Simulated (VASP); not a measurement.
# MgO (ke600) (Fm-3m) in VASP: a series of runs

MgO (ke600) is run at these levels: LDA; tasks: single point, relaxation of cell and atoms.

Program: VASP 6.6.1. These are calculated values, not measurements. Logs are shortened: lines on timing, memory, paths and dates and some standing lists are left out, and cuts for length are marked.

**Measured values to compare with.**

From “Electronic structure of alkaline earth and post-transition metal oxides”, 2009, arxiv:0908.1581, for a bulk crystal of MgO: band gap 7.83 eV.

How close the calculation comes is told below.

## Step 1: The cell of the first run

The structure is cubic, space group Fm-3m (No. 225). Conventional cell: a = 4.161 Å, b = 4.161 Å, c = 4.161 Å, α = 90.00°, β = 90.00°, γ = 90.00°. Within 2.8 Å of Mg (site symmetry m-3m) lie 6 O at 2.08 Å. O (site symmetry m-3m) has 6 Mg at 2.08 Å within 2.8 Å.

## Step 2: Single point, LDA

Contents of INCAR:

```
SYSTEM = MgO
ALGO = Normal
EDIFF = 1E-6
ENCUT = 600
GGA_COMPAT = .False.
ISIF = 2
ISMEAR = 0
LASPH = .True.
LCHARG = .True.
LELF = .True.
LREAL = .False.
LVHAR = .True.
LWAVE = .False.
NBANDS = 15
NELM = 120
PREC = Accurate
SIGMA = 0.1
```

Contents of KPOINTS:

```
k-points
0
Gamma
  8 8 8
  0 0 0
```

Contents of POSCAR:

```
MgO
1.0
    0.0000000000      2.0805909293      2.0805909293
    2.0805909293      0.0000000000      2.0805909293
    2.0805909293      2.0805909293      0.0000000000
Mg O
1 1
Direct
    0.0000000000      0.0000000000      0.0000000000
    0.5000000000      0.5000000000      0.5000000000
```

Potentials or basis: VASP PAW LDA potentials, release 64 (Mg_sv, O).

Launch:

```
> cat potpaw_LDA.64/Mg_sv/POTCAR potpaw_LDA.64/O/POTCAR > POTCAR
> mpirun -np 1 vasp_std > vasp.out
```

OUTCAR:

```text
SYSTEM = MgO
   EDIFF = 1E-6
   ENCUT = 600
   ISIF = 2
   ISMEAR = 0
   LASPH = .True.
   LREAL = .False.
   NELM = 120
   PREC = Accurate

 ion  position               nearest neighbor table
   1  0.000  0.000  0.000-   2 2.08   2 2.08   2 2.08   2 2.08   2 2.08   2 2.08
   2  0.500  0.500  0.500-   1 2.08   1 2.08   1 2.08   1 2.08   1 2.08   1 2.08

  LATTYP: Found a face centered cubic cell.
 ALAT       =     4.1611818586

  Lattice vectors:

 A1 = (   0.0000000000,   2.0805909293,   2.0805909293)
 A2 = (   2.0805909293,   0.0000000000,   2.0805909293)
 A3 = (   2.0805909293,   2.0805909293,   0.0000000000)

Analysis of symmetry for initial positions (statically):
=====================================================================
 Subroutine PRICEL returns:
 Original cell was already a primitive cell.

 Routine SETGRP: Setting up the symmetry group for a
 face centered cubic supercell.

 Subroutine GETGRP returns: Found 48 space group operations
[... 9 lines left out ...]

 Routine SETGRP: Setting up the symmetry group for a
 face centered cubic supercell.

 Subroutine GETGRP returns: Found 48 space group operations
[... 11 lines left out ...]
                                     Primitive cell

  volume of cell :      18.0132

  direct lattice vectors                    reciprocal lattice vectors
     0.000000000  2.080590929  2.080590929    -0.240316341  0.240316341  0.240316341
     2.080590929  0.000000000  2.080590929     0.240316341 -0.240316341  0.240316341
     2.080590929  2.080590929  0.000000000     0.240316341  0.240316341 -0.240316341

  length of vectors
     2.942399910  2.942399910  2.942399910     0.416240113  0.416240113  0.416240113

  position of ions in fractional coordinates (direct lattice)
     0.000000000  0.000000000  0.000000000
     0.500000000  0.500000000  0.500000000

  ion indices of the primitive-cell ions
   primitive index   ion index
                 1           1
                 2           2

----------------------------------------------------------------------------------------

 KPOINTS: k-points

Automatic generation of k-mesh.
 Grid dimensions read from file:
 generate k-points for:    8    8    8

 Generating k-lattice:

  Cartesian coordinates                     Fractional coordinates (reciprocal lattice)
    -0.030039543  0.030039543  0.030039543     0.125000000  0.000000000  0.000000000
     0.030039543 -0.030039543  0.030039543     0.000000000  0.125000000  0.000000000
     0.030039543  0.030039543 -0.030039543     0.000000000  0.000000000  0.125000000

[... 58 lines left out ...]
   EDIFFG = 0.1E-04   stopping-criterion for IOM
   NSW    =      0    number of steps for IOM
   IBRION =     -1    ionic relax: 0-MD 1-quasi-New 2-CG
   NFREE  =      0    steps in history (QN), initial steepest desc. (CG)
   ISIF   =      2    stress and relaxation
   ISYM   =      2    0-nonsym 1-usesym 2-fastsym
   POTIM  = 0.5000    time-step for ionic-motion
   TEBEG  =    0.0;   TEEND  =   0.0 temperature during run
   PSTRESS=    0.0 pullay stress
   NELECT =      16.0000    total number of electrons
   NUPDOWN=      -1.0000    fix difference up-down
   EMIN   =  10.00;   EMAX   =-10.00  energy-range for DOS
   EFERMI =   0.00;   METHOD = LEGACY
   ISMEAR =     0;   SIGMA  =   0.10  broadening in eV -4-tet -1-fermi 0-gaus
   EFERMI_NEDOS =   21; number of points for ismear=-14 and -15
   IALGO  =     38    algorithm
   IMIX   =      4    mixing-type and parameters
     AMIX     =   0.40;   BMIX     =  1.00
     AMIX_MAG =   1.60;   BMIX_MAG =  1.00
  volume/ion in A,a.u.               =       9.01        60.78
  Fermi-wavevector in a.u.,A,eV,Ry     =   1.573686  2.973836 33.694667  2.476488
  Thomas-Fermi vector in A             =   2.674933
   LORBIT       =      0    0 simple, 1 ext, 2 COOP (PROOUT), +10 PAW based schemes
   GGA     = CA    functional components
   LHFCALC =     F    Hartree Fock is set to
   AEXX    =    0.0000 exact exchange contribution
   IVDW    =     0    specifies the selected vdW correction
   LEPSILON=     F    determine dielectric tensor
   LRPA    =     F    only Hartree local field effects (RPA)
 non-spin polarized calculation
 Gauss-broadening in eV      SIGMA  =   0.10
  energy-cutoff  :      600.00
  volume of cell :       18.01
 maximum number of plane-waves:       620
   NGX = 11   NGY = 11   NGZ = 11

 number of electron      15.9999983 magnetization

 Free energy of the ion-electron system (eV)
  ---------------------------------------------------
  ext. energy  EPLUGINS =         0.00000000
  ---------------------------------------------------
  free energy    TOTEN  =       -13.24593444 eV

  energy without entropy =      -13.24593444  energy(sigma->0) =      -13.24593444

 E-fermi :   3.2689     XC(G=0): -12.1236

 val. band max:        2.8566713513   @ k =   0.0000   0.0000   0.0000
 cond. band min:       7.8994905936   @ k =   0.0000   0.0000   0.0000
 fundamental gap:      5.0428192422
 Fermi energy:         3.2689242867

 k-point     1 :       0.0000    0.0000    0.0000
  band No.  band energies     occupation
      1     -68.3627      2.00000
      2     -35.8248      2.00000
      3     -35.8248      2.00000
      4     -35.8248      2.00000
      5     -14.3232      2.00000
      6       2.8567      2.00000
      7       2.8567      2.00000
      8       2.8567      2.00000
      9       7.8995      0.00000
     10      18.5777      0.00000
     11      18.5777      0.00000
     12      18.5777      0.00000
     13      22.7028      0.00000
     14      24.3802      0.00000
[... 401 lines left out ...]
      2     -35.9137      2.00000
      3     -35.8612      2.00000
      4     -35.8441      2.00000
      5     -12.6922      2.00000
      6      -1.3480      2.00000
      7       0.8094      2.00000
      8       1.8002      2.00000
      9      12.6134      0.00000
     10      15.2059      0.00000
     11      16.4904      0.00000
     12      19.8930      0.00000
     13      23.5339      0.00000
     14      25.0828      0.00000
     15      29.2492      0.00000

 [... further k-points ...]
[... 5 lines left out ...]
  --------------------------------------------------------------------------------------
  -------------------------------------------------------------------------------------
  Total        0.0153345      0.0153345      0.0153345     -0.0000000      0.0000000     -0.0000000
  in kB        1.3639246      1.3639246      1.3639246     -0.0000000      0.0000000     -0.0000000
  external PRESSURE =       1.3639246 kB  Pullay stress =       0.0000000 kB

 VOLUME and BASIS-vectors are now :
 -----------------------------------------------------------------------------
  energy-cutoff  :      600.00
  volume of cell :       18.01
      direct lattice vectors                 reciprocal lattice vectors
     0.000000000  2.080590929  2.080590929    -0.240316341  0.240316341  0.240316341
     2.080590929  0.000000000  2.080590929     0.240316341 -0.240316341  0.240316341
     2.080590929  2.080590929  0.000000000     0.240316341  0.240316341 -0.240316341

 POSITION                                       TOTAL-FORCE (eV/Angst)
 -----------------------------------------------------------------------------------
      0.00000      0.00000      0.00000         0.000000      0.000000      0.000000
      2.08059      2.08059      2.08059        -0.000000     -0.000000     -0.000000
 -----------------------------------------------------------------------------------
    total drift:                                0.000000     -0.000000     -0.000000

  FREE ENERGIE OF THE ION-ELECTRON SYSTEM (eV)
  ---------------------------------------------------
  free  energy   TOTEN  =       -13.2459344354 eV

  energy  without entropy=      -13.2459344354  energy(sigma->0) =      -13.24593444
```

OSZICAR:

```text
N       E                     dE             d eps       ncg     rms          rms(c)
DAV:   1     0.130011149244E+03    0.13001E+03   -0.11314E+04   878   0.142E+03
DAV:   2    -0.104205311163E+02   -0.14043E+03   -0.13404E+03  1066   0.378E+02
DAV:   3    -0.148177035803E+02   -0.43972E+01   -0.43842E+01  1110   0.669E+01
DAV:   4    -0.148685151947E+02   -0.50812E-01   -0.50806E-01   982   0.745E+00
DAV:   5    -0.148692214961E+02   -0.70630E-03   -0.70630E-03  1122   0.748E-01    0.843E+00
DAV:   6    -0.133061015893E+02    0.15631E+01   -0.24335E+00   940   0.149E+01    0.270E+00
DAV:   7    -0.132728967299E+02    0.33205E-01   -0.12759E-01  1024   0.299E+00    0.163E+00
DAV:   8    -0.132469990182E+02    0.25898E-01   -0.41290E-02  1087   0.194E+00    0.332E-01
DAV:   9    -0.132458971419E+02    0.11019E-02   -0.31677E-03   996   0.493E-01    0.742E-02
DAV:  10    -0.132459424597E+02   -0.45318E-04   -0.13267E-04  1094   0.131E-01    0.397E-02
DAV:  11    -0.132459344872E+02    0.79725E-05   -0.14679E-05  1031   0.391E-02    0.461E-03
DAV:  12    -0.132459344354E+02    0.51800E-07   -0.12067E-07   554   0.501E-03
   1 F= -.13245934E+02 E0= -.13245934E+02  d E =-.137528E-10
```

It took 5.8 s on 1 thread of AMD EPYC 9R45 (Zen 5), shared host; peak memory 0.09 GiB.

Results:

```yaml
Free_energy: -13.2459 eV
Pressure: 0.1 GPa
Band_gap_on_the_k_mesh: 5.04 eV, direct
```

Caveat: the cutoff is under 1.25 times the usual one of these potentials, so pressure, stress and relaxed cells hold a basis-set (Pulay) error.

[end of part 1 of 2]

Checking the settings:

There is a fault in the input of the VASP run above. ENCUT = 600 eV leaves little margin over the default cutoff (ENMAX) of the Mg_sv potential. An incomplete basis shows most in the stress, where it acts as a false pressure (Pulay stress), and so also in a relaxed cell. The usual choice for stresses is about 1.3 times the largest ENMAX.

The run was repeated with this line in the INCAR, all else as before:

```
ENCUT = 650
```

|  | first run | second run |
| --- | --- | --- |
| pressure (GPa) | 0.14 | -0.25 |
| gap on the k mesh (eV) | 5.04 | 5.04 |

With the change the pressure falls by 0.39 GPa. As far as this setting goes, the second run's values are the better ones. The other settings and the input cell are as before, and weren't tested.

Both runs used VASP 6.6.1, the later one in a build with local bug fixes that don't change this comparison. The second took 6.5 s on one core of an Intel Xeon Platinum 8259CL, on a shared host.
